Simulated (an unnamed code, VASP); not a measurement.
Two plane-wave programs on BiB5

```
CELL_PARAMETERS angstrom
4.79518 0.00000 0.00000
-2.39759 4.15275 0.00000
0.00000 0.00000 2.97802
ATOMIC_POSITIONS crystal
B 0.66667 0.33333 0.00000
B 0.50000 0.00000 0.50000
B 0.50000 0.50000 0.50000
B 0.00000 0.50000 0.50000
B 0.33333 0.66667 0.00000
Bi 0.00000 0.00000 0.00000
```

Change from the starting cell: species swapped into the SrPd5 type (P6/mmm, No. 191).

Alike in both runs: task relaxation of cell and atoms; functional PBE; k mesh 9 × 9 × 12; occupations gaussian, width 0.1 eV; no spin polarisation.

|  | VASP | unnamed code |
| --- | --- | --- |
| version | VASP 6.6.1 | unnamed code |
| potentials or method | VASP PAW PBE potentials, release 64 (B, Bi_d) | scalar-relativistic, plane waves, PAW |
| plane-wave cutoff (eV) | 600 | 420 |
| valence electrons in the cell | 30 | 30 |

|  | VASP | unnamed code | unnamed code less VASP |
| --- | --- | --- | --- |
| gap on the k mesh at the Fermi level, each at its own relaxed structure (eV) | none | none | - |
| relaxed volume (Å³/atom) | 9.87 | 9.87 | -0.002 |
| relaxed cell length with the largest relative difference (Å) | 2.960 | 2.960 | -0.0003 |

A gap of «none» marks a metal or a gap that the smearing closes.

Caveats: the bands computed are all filled at some k points, so no gap is given; spin-orbit coupling is left out, which moves the levels of the heavy elements.

Time and hardware:

|  | VASP | unnamed code |
| --- | --- | --- |
| wall time | not given | 20 s |
| run on | 1 core | 1 thread |
| processor | Intel Xeon Platinum 8488C (Sapphire Rapids) | Intel Xeon 6975P-C (Granite Rapids) |
| launch command | `mpirun -np 1 vasp_std > vasp.out` | `dft run input.yaml --threads 1 --pin off --max-ram 2048MiB --backend cpu --events-out ev --progress --plain --runs-dir out` |

Each run was timed once on a shared host, so it is rough. The unnamed code's time covers its whole relaxation, of 6 steps. The unnamed code was a development build.

Checking the settings:

There is a warning in the output of the VASP run above:

```
Your highest band is occupied at some k-points! Unless you are
performing a calculation for an insulator or semiconductor, without
unoccupied bands, you have included TOO FEW BANDS!! Please increase
the parameter NBANDS in file INCAR to ensure that the highest band
is unoccupied at all k-points. It is always recommended to include
a few unoccupied bands to accelerate the convergence of
molecular-dynamics runs (even for insulators or semiconductors),
since the presence of unoccupied bands improves wavefunction
prediction and helps to suppress 'band-crossings'.
```

With 19 bands the highest one wasn't always empty. A run without an empty band can't tell whether further states should be occupied, and if they should, its results are off.

So the calculation was run again with this line in the INCAR, and nothing else changed:

```
NBANDS = 27
```

The warning no longer appears.

|  | first run | second run |
| --- | --- | --- |
| relaxed volume per atom (Å³) | 9.87 | 9.87 |
| relaxed length of the third cell vector (Å) | 2.960 | 2.960 |

Here the values hardly move, which could only be known by checking.

Both runs used VASP 6.6.1, the later one in a build with local bug fixes.
